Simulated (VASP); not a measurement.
The system is MgO.

```
CELL_PARAMETERS angstrom
0.04003 2.13515 2.13515
2.13515 0.04003 2.13515
2.17518 2.17518 0.00000
ATOMIC_POSITIONS crystal
Mg 0.00000 0.00000 0.00000
O 0.50000 0.50000 0.50000
```

This cell differs from its parent crystal: strain +0.0375 x Voigt [0, 0, 0, 0, 0, 1].

Base run:

* Program: VASP 6.6.1
* Functional: LDA
* Potentials or basis: VASP PAW LDA potentials, release 64 (Mg_sv, O)
* Cutoff: 600 eV
* k mesh: 10 × 10 × 10
* Occupations: gaussian, width 0.05 eV
* Spin: no spin polarisation

Its results: band gap on the k mesh 4.14 eV, direct; pressure -11.4 GPa.

**Question.** The run is repeated on the same cell with these changes: potentials or basis from VASP PAW LDA potentials, release 64 (Mg_sv, O) to VASP PAW LDA potentials, release 64 (Mg, O); cutoff from 600 eV to 520 eV; further incar settings from ALGO = Normal; EDIFF = 1e-06; NBANDS = 15 to ALGO = Normal; EDIFF = 1e-07; NBANDS = 11; valence electrons from 16 to 8. What comes out?

**Answer.** Band gap on the k mesh 4.11 eV, direct; pressure -13.2 GPa.

Caveats: the cutoff is under 1.25 times the usual one of these potentials, so pressure, stress and relaxed cells hold a basis-set (Pulay) error (some runs).


A closer look at the VASP input:

There is a fault in the input of one of the VASP runs behind these results (MgO, LDA, 10×10×10 mesh, Mg_sv). ENCUT = 600 eV leaves little margin over the default cutoff (ENMAX) of the Mg_sv potential. An incomplete basis shows most in the stress, where it acts as a false pressure (Pulay stress), and so also in a relaxed cell. The usual choice for stresses is about 1.3 times the largest ENMAX.

The run was repeated with this line in the INCAR, and nothing else changed:

```
ENCUT = 650
```

|  | first run | second run |
| --- | --- | --- |
| pressure (GPa) | -11.39 | -11.73 |
| gap on the k mesh (eV) | 4.14 | 4.13 |

With the change the pressure falls by 0.34 GPa. As far as this setting goes, the second run's values are the better ones. The other settings and the input cell are as before, and weren't tested.

Both runs used VASP 6.6.1, the later one in a build with local bug fixes that don't change this comparison. The second took 23 s on one core of an Intel Xeon 6975P-C, on a shared host.

The runs were started with `mpirun -np 1 vasp_std > vasp.out`.
